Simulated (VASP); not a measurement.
# Ce (Fm-3m) in VASP: a series of runs

Runs on Ce. Level: PBE. Tasks: single point.

Everything below comes from runs of VASP 6.6.1. Logs are shortened: lines on timing, memory, paths and dates and some standing lists are left out, and cuts for length are marked.

## Step 1: The cell of the first run

The structure is cubic, space group Fm-3m (No. 225). Conventional cell: a = 4.755 Å, b = 4.755 Å, c = 4.755 Å, α = 90.00°, β = 90.00°, γ = 90.00°. Within 4.4 Å of Ce (site symmetry m-3m) lie 12 Ce at 3.36 Å.

## Step 2: Single point, PBE

INCAR

```
SYSTEM = Ce
  ALGO = Normal
  EDIFF = 1E-6
  ENCUT = 500
  GGA = PE
  GGA_COMPAT = .FALSE.
  ISIF = 2
  ISMEAR = 1
  LASPH = .TRUE.
  LCHARG = .TRUE.
  LELF = .TRUE.
  LMAXMIX = 6
  LREAL = .FALSE.
  LVHAR = .TRUE.
  LWAVE = .FALSE.
  NBANDS = 12
  NELM = 200
  PREC = Accurate
  SIGMA = 1.0
```

KPOINTS

```
k-points
0
G
  11 11 11
  0 0 0
```

POSCAR

```
Ce
1.0
    0.0000000000      2.3774557595      2.3774557595
    2.3774557595      0.0000000000      2.3774557595
    2.3774557595      2.3774557595      0.0000000000
Ce
1
Direct
    0.0000000000      0.0000000000      0.0000000000
```

Potentials or basis: VASP PAW PBE potentials, release 64 (Ce).

Run with:

```bash
> cat potpaw_PBE.64/Ce/POTCAR > POTCAR
> mpirun -np 1 vasp_std > vasp.out
```

OUTCAR:

```text
SYSTEM = Ce
   EDIFF = 1E-6
   ENCUT = 500
   GGA = PE
   ISIF = 2
   ISMEAR = 1
   LASPH = .TRUE.
   LREAL = .FALSE.
   NELM = 200
   PREC = Accurate

 ion  position               nearest neighbor table
   1  0.000  0.000  0.000-

  LATTYP: Found a face centered cubic cell.
 ALAT       =     4.7549115190

  Lattice vectors:

 A1 = (   0.0000000000,   2.3774557595,   2.3774557595)
 A2 = (   2.3774557595,   0.0000000000,   2.3774557595)
 A3 = (   2.3774557595,   2.3774557595,   0.0000000000)

Analysis of symmetry for initial positions (statically):
=====================================================================
 Subroutine PRICEL returns:
 Original cell was already a primitive cell.

 Routine SETGRP: Setting up the symmetry group for a
 face centered cubic supercell.

 Subroutine GETGRP returns: Found 48 space group operations
 (whereof 48 operations were pure point group operations)
 out of a pool of 48 trial point group operations.

The static configuration has the point symmetry O_h .

Analysis of symmetry for dynamics (positions and initial velocities):
=====================================================================
 Subroutine PRICEL returns:
 Original cell was already a primitive cell.

 Routine SETGRP: Setting up the symmetry group for a
 face centered cubic supercell.

 Subroutine GETGRP returns: Found 48 space group operations
 (whereof 48 operations were pure point group operations)
 out of a pool of 48 trial point group operations.

The dynamic configuration has the point symmetry O_h .

 Subroutine INISYM returns: Found 48 space group operations
 (whereof 48 operations are pure point group operations),
 and found     1 'primitive' translations

----------------------------------------------------------------------------------------

                                     Primitive cell

  volume of cell :      26.8762

  direct lattice vectors                    reciprocal lattice vectors
     0.000000000  2.377455760  2.377455760    -0.210308856  0.210308856  0.210308856
     2.377455760  0.000000000  2.377455760     0.210308856 -0.210308856  0.210308856
     2.377455760  2.377455760  0.000000000     0.210308856  0.210308856 -0.210308856

  length of vectors
     3.362230179  3.362230179  3.362230179     0.364265623  0.364265623  0.364265623

  position of ions in fractional coordinates (direct lattice)
     0.000000000  0.000000000  0.000000000

  ion indices of the primitive-cell ions
[... 75 lines left out ...]
   LREAL  =      F    real-space projection
   EDIFFG = 0.1E-04   stopping-criterion for IOM
   NSW    =      0    number of steps for IOM
   IBRION =     -1    ionic relax: 0-MD 1-quasi-New 2-CG
   NFREE  =      0    steps in history (QN), initial steepest desc. (CG)
   ISIF   =      2    stress and relaxation
   ISYM   =      2    0-nonsym 1-usesym 2-fastsym
   POTIM  = 0.5000    time-step for ionic-motion
   TEBEG  =    0.0;   TEEND  =   0.0 temperature during run
   PSTRESS=    0.0 pullay stress
   NELECT =      12.0000    total number of electrons
   NUPDOWN=      -1.0000    fix difference up-down
   EMIN   =  10.00;   EMAX   =-10.00  energy-range for DOS
   EFERMI =   0.00;   METHOD = LEGACY
   ISMEAR =     1;   SIGMA  =   1.00  broadening in eV -4-tet -1-fermi 0-gaus
   EFERMI_NEDOS =   21; number of points for ismear=-14 and -15
   IALGO  =     38    algorithm
   IMIX   =      4    mixing-type and parameters
     AMIX     =   0.40;   BMIX     =  1.00
     AMIX_MAG =   1.60;   BMIX_MAG =  1.00
  volume/ion in A,a.u.               =      26.88       181.37
  Fermi-wavevector in a.u.,A,eV,Ry     =   1.251256  2.364531 21.301843  1.565641
  Thomas-Fermi vector in A             =   2.385212
   LORBIT       =      0    0 simple, 1 ext, 2 COOP (PROOUT), +10 PAW based schemes
   GGA     = PE    functional components
   LHFCALC =     F    Hartree Fock is set to
   AEXX    =    0.0000 exact exchange contribution
   IVDW    =     0    specifies the selected vdW correction
   LEPSILON=     F    determine dielectric tensor
   LRPA    =     F    only Hartree local field effects (RPA)
 non-spin polarized calculation
 Methfessel and Paxton  Order N= 1 SIGMA  =   1.00
  energy-cutoff  :      500.00
  volume of cell :       26.88
 maximum number of plane-waves:       701
 NGX is ok and might be reduce to    28
   NGX = 13   NGY = 13   NGZ = 13

 number of electron      12.0000000 magnetization

 Free energy of the ion-electron system (eV)
  ---------------------------------------------------
  ext. energy  EPLUGINS =         0.00000000
  ---------------------------------------------------
  free energy    TOTEN  =        -5.75554927 eV

  energy without entropy =       -5.81221173  energy(sigma->0) =       -5.77443676

 E-fermi :   9.2350     XC(G=0): -11.2101

 val. band max:        9.1985381731   @ k =   0.0000   0.0000   0.0000
 cond. band min:       9.2482247589   @ k =   0.3636   0.1818   0.0909
 fundamental gap:      0.0496865859
 Fermi energy:         9.2349652770

 k-point     1 :       0.0000    0.0000    0.0000
  band No.  band energies     occupation
      1     -25.4287      2.00000
      2      -6.6736      2.00000
      3      -6.6736      2.00000
      4      -6.6736      2.00000
      5       6.3343      2.00032
      6       9.1985      1.06161
      7       9.7744      0.21804
      8       9.7744      0.21804
      9       9.7744      0.21804
     10      10.5053     -0.07031
     11      10.5053     -0.07031
     12      10.5053     -0.07031
[... 331 lines left out ...]
 k-point    24 :      -0.1818    0.1818    0.0000
  band No.  band energies     occupation
      1     -25.1032      2.00000
      2      -8.2855      2.00000
      3      -7.3708      2.00000
      4      -6.8421      2.00000
      5       8.6977      1.77971
      6       8.8466      1.60553
      7       9.2942      0.89992
      8       9.8689      0.13067
      9       9.9153      0.09436
     10      10.0327      0.02108
     11      10.1650     -0.03251
     12      10.4154     -0.07027

 [... further k-points ...]
[... 5 lines left out ...]
  --------------------------------------------------------------------------------------
  -------------------------------------------------------------------------------------
  Total        0.0914667      0.0914667      0.0914667      0.0000000      0.0000000      0.0000000
  in kB        5.4526335      5.4526335      5.4526335      0.0000000      0.0000000      0.0000000
  external PRESSURE =       5.4526335 kB  Pullay stress =       0.0000000 kB

 VOLUME and BASIS-vectors are now :
 -----------------------------------------------------------------------------
  energy-cutoff  :      500.00
  volume of cell :       26.88
      direct lattice vectors                 reciprocal lattice vectors
     0.000000000  2.377455760  2.377455760    -0.210308856  0.210308856  0.210308856
     2.377455760  0.000000000  2.377455760     0.210308856 -0.210308856  0.210308856
     2.377455760  2.377455760  0.000000000     0.210308856  0.210308856 -0.210308856

 POSITION                                       TOTAL-FORCE (eV/Angst)
 -----------------------------------------------------------------------------------
      0.00000      0.00000      0.00000         0.000000      0.000000      0.000000
 -----------------------------------------------------------------------------------
    total drift:                                0.000000     -0.000000      0.000000

  FREE ENERGIE OF THE ION-ELECTRON SYSTEM (eV)
  ---------------------------------------------------
  free  energy   TOTEN  =        -5.7555492727 eV

  energy  without entropy=       -5.8122117346  energy(sigma->0) =       -5.77443676
```

It took 41 s on 1 thread of Intel Xeon Platinum 8375C at 2.90GHz (Ice Lake), shared host; peak memory 0.17 GiB.

Results:

| Quantity | Value |
| --- | --- |
| Free energy | -5.7555 eV |
| Pressure | 0.5 GPa |
| Band gap on the k mesh | zero (band 6 reaches 9.56 eV, above the bottom of band 7 at 9.16 eV) |

Levels at points of the mesh, in eV from the Fermi level:
```tsv
k point	band 3	band 4	band 5	band 6	band 7	band 8	band 9	band 10
(0.00, 0.00, 0.00)	-15.91	-15.91	-2.90	-0.04	0.54	0.54	0.54	1.27
```

Caveat: spin-orbit coupling is left out, which moves the levels of the heavy elements. Spin polarisation is off, so any magnetic state and its effect on volume and gap are missing.

## Step 3: Single point, PBE

INCAR

```
ALGO     = Normal         # electronic algorithm
EDIFF    = 1E-6           # SCF threshold, eV
ENCUT    = 500            # plane-wave cutoff, eV
GGA      = PE             # functional
GGA_COMPAT= F            
ISIF     = 2              # what is computed and relaxed
ISMEAR   = 1              # smearing method
LASPH    = T              # aspherical terms in the spheres
LCHARG   = F              # write CHGCAR
LMAXMIX  = 6              # l up to which the mixer works
LREAL    = F              # projectors in reciprocal space
LWAVE    = F              # write WAVECAR
NBANDS   = 12             # bands
NELM     = 200            # most SCF steps
PREC     = Accurate       # precision mode
SIGMA    = 0.01           # smearing width, eV
```

KPOINTS

```
k-points
0
Gamma
  11 11 11
```

POSCAR is that of step 2.

Potentials or basis: VASP PAW PBE potentials, release 64 (Ce).

Run with:

```bash
> cat potpaw_PBE.64/Ce/POTCAR > POTCAR
> mpirun -np 1 vasp_std > vasp.out
```

Wall time 28 s (1 thread of Intel Xeon Platinum 8375C at 2.90GHz (Ice Lake), shared host); peak memory 0.17 GiB.

Results (log left out):

| Property | Result |
| --- | --- |
| Free energy | -5.9367 eV |
| Pressure | -0.8 GPa |
| Band gap on the k mesh | zero (band 6 reaches 9.43 eV, above the bottom of band 7 at 9.10 eV) |

Levels at points of the mesh, in eV from the Fermi level:
```
           k point  band 2  band 3  band 4  band 5  band 6  band 7  band 8  band 9  band 10  band 11
(0.00, 0.00, 0.00)  -15.93  -15.93  -15.93   -2.85   -0.15    0.42    0.42    0.42     1.15     1.15
```

Caveat: spin-orbit coupling is left out, which moves the levels of the heavy elements. Spin polarisation is off, so any magnetic state and its effect on volume and gap are missing.

## Step 4: Single point, PBE

INCAR

```
SYSTEM = Ce
PREC = Accurate ; ENCUT = 500
EDIFF = 1E-6 ; ISMEAR = 1
SIGMA = 0.1 ; LREAL = .FALSE.
LASPH = .TRUE. ; NELM = 200
ALGO = Normal ; ISIF = 2
LWAVE = .FALSE. ; LCHARG = .FALSE.
GGA = PE ; NBANDS = 12
GGA_COMPAT = .FALSE. ; LMAXMIX = 6
```

KPOINTS

```
regular mesh
0
G
  11 11 11
  0 0 0
```

POSCAR is that of step 3.

Run with:

```bash
> cat potpaw_PBE.64/Ce/POTCAR > POTCAR
> mpirun -np 1 vasp_std > vasp.out
```

It took 31 s on 1 thread of Intel Xeon Platinum 8375C at 2.90GHz (Ice Lake), shared host; peak memory 0.17 GiB.

The run converged. Its results:

* Free energy: -5.9360 eV
* Pressure: -0.8 GPa
* Band gap on the k mesh: zero (band 6 reaches 9.43 eV, above the bottom of band 7 at 9.10 eV)

Levels at points of the mesh, in eV from the Fermi level:
```csv
k point,band 2,band 3,band 4,band 5,band 6,band 7,band 8,band 9,band 10,band 11
"(0.00, 0.00, 0.00)",-15.96,-15.96,-15.96,-2.88,-0.18,0.38,0.38,0.38,1.12,1.12
```

Caveat: spin-orbit coupling is left out, which moves the levels of the heavy elements. Spin polarisation is off, so any magnetic state and its effect on volume and gap are missing.

## Step 5: Single point, PBE, collinear spin, ferromagnetic start

This run uses another cell than the first one, of 26.56 Å³/atom, 0.988 times its volume.

INCAR

```
SYSTEM = Ce
  PREC = Accurate
  ENCUT = 500
  EDIFF = 1E-6
  ISMEAR = -1
  SIGMA = 0.1
  LREAL = .False.
  LASPH = .True.
  NELM = 200
  ALGO = Normal
  ISIF = 2
  LWAVE = .False.
  LCHARG = .False.
  ISPIN = 2
  MAGMOM = 1
  LORBIT = 11
  LMAXMIX = 6
  GGA = PE
  NBANDS = 16
  GGA_COMPAT = .False.
```

KPOINTS

```
Automatic mesh
0
Gamma
  6 6 6
  0 0 0
```

POSCAR

```
Ce
1.0
    0.0000000000      2.3680617085      2.3680617085
    2.3680617085      0.0000000000      2.3680617085
    2.3680617085      2.3680617085      0.0000000000
Ce
1
Direct
    0.0000000000      0.0000000000      0.0000000000
```

Run with:

```bash
> cat potpaw_PBE.64/Ce/POTCAR > POTCAR
> mpirun -np 1 vasp_std > vasp.out
```

It took 12 s on 1 thread of Intel Xeon Platinum 8559C (Emerald Rapids), shared host; peak memory 0.16 GiB.

It converged, with:

- Free energy: -6.0107 eV
- Pressure: 0.0 GPa
- Band gap on the k mesh: zero (filled and empty bands overlap)
- Net moment: 0.00 μB per cell
- Valence electrons inside the program's atomic spheres: Ce 9.92

Levels at points of the mesh, in eV from the Fermi level:
Spin up:
```
           k point  band 4  band 5  band 6  band 7  band 8  band 9
(0.00, 0.00, 0.00)  -15.91   -2.85   -0.17    0.42    0.42    0.42
(0.50, 0.00, 0.00)  -16.26   -2.02   -0.08    0.50    0.50    0.77
(0.50, 0.50, 0.00)  -16.92   -2.81   -2.15    0.55    0.65    0.65
```
Spin down:
| k point | band 2 | band 3 | band 4 | band 5 | band 6 | band 7 | band 8 | band 9 | band 10 | band 11 |
| --- | --- | --- | --- | --- | --- | --- | --- | --- | --- | --- |
| (0.00, 0.00, 0.00) | -15.91 | -15.91 | -15.91 | -2.85 | -0.17 | 0.42 | 0.42 | 0.42 | 1.17 | 1.17 |
| (0.50, 0.00, 0.00) | -18.74 | -16.26 | -16.26 | -2.02 | -0.08 | 0.50 | 0.50 | 0.77 | 0.99 | 0.99 |
| (0.50, 0.50, 0.00) | -18.52 | -16.92 | -16.92 | -2.81 | -2.15 | 0.55 | 0.65 | 0.65 | 0.72 | 0.89 |

Caveat: the k points lie up to 0.38 Å⁻¹ apart; the magnetic or orbital state may not be the lowest; spin-orbit coupling is left out, which moves the levels of the heavy elements.

## Step 6: Summary

| spin | cell | k mesh | smearing | gap on the mesh (eV) | pressure (GPa) |
| --- | --- | --- | --- | --- | --- |
| off | a = 3.362 Å, angles 60.0°, 1 atom | 11 × 11 × 11 | methfessel-paxton 1 eV | none | 0.5 |
| off | a = 3.362 Å, angles 60.0°, 1 atom | 11 × 11 × 11 | methfessel-paxton 0.01 eV | none | -0.8 |
| off | a = 3.362 Å, angles 60.0°, 1 atom | 11 × 11 × 11 | methfessel-paxton 0.1 eV | none | -0.8 |
| collinear, ferromagnetic start | a = 3.349 Å, angles 60.0°, 1 atom | 6 × 6 × 6 | fermi-dirac 0.1 eV | none | 0.0 |

Alike in all rows: task single point; level PBE; potentials or basis VASP PAW PBE potentials, release 64 (Ce); cutoff (eV) 500.

Caveats: some runs use coarse meshes; spin-orbit coupling is left out, which moves the levels of the heavy elements; the magnetic or orbital state may not be the lowest (some runs).

Absolute energies hang on the potentials; compare differences alone.

The «fundamental gap» in VASP's log is the distance between the sampled levels on either side of the Fermi energy, which even a metal has on a finite mesh.

A closer look at the VASP input:

There is a warning in the output of one of the VASP runs behind these results (Ce, PBE, 11×11×11 mesh):

```
Your highest band is occupied at some k-points! Unless you are
performing a calculation for an insulator or semiconductor, without
unoccupied bands, you have included TOO FEW BANDS!! Please increase
the parameter NBANDS in file INCAR to ensure that the highest band
is unoccupied at all k-points. It is always recommended to include
a few unoccupied bands to accelerate the convergence of
molecular-dynamics runs (even for insulators or semiconductors),
since the presence of unoccupied bands improves wavefunction
prediction and helps to suppress 'band-crossings'.
```

With 12 bands the highest one wasn't always empty. A run without an empty band can't tell whether further states should be occupied, and if they should, its results are off.

The run was repeated with this line in the INCAR, and nothing else changed:

```
NBANDS = 18
```

The warning no longer appears.

|  | first run | second run |
| --- | --- | --- |
| energy per atom, σ → 0 (eV) | -5.7744 | -5.7770 |
| pressure (GPa) | 0.55 | 0.01 |

With the change the pressure falls by 0.54 GPa and the energy per atom falls by 0.0026 eV. As far as this setting goes, the second run's values are the better ones. The other settings and the input cell are as before, and weren't tested.

Both runs used VASP 6.6.1, the later one in a build with local bug fixes that don't change this comparison. The second took 18 s on one core of an Intel Xeon 6975P-C, on a shared host.
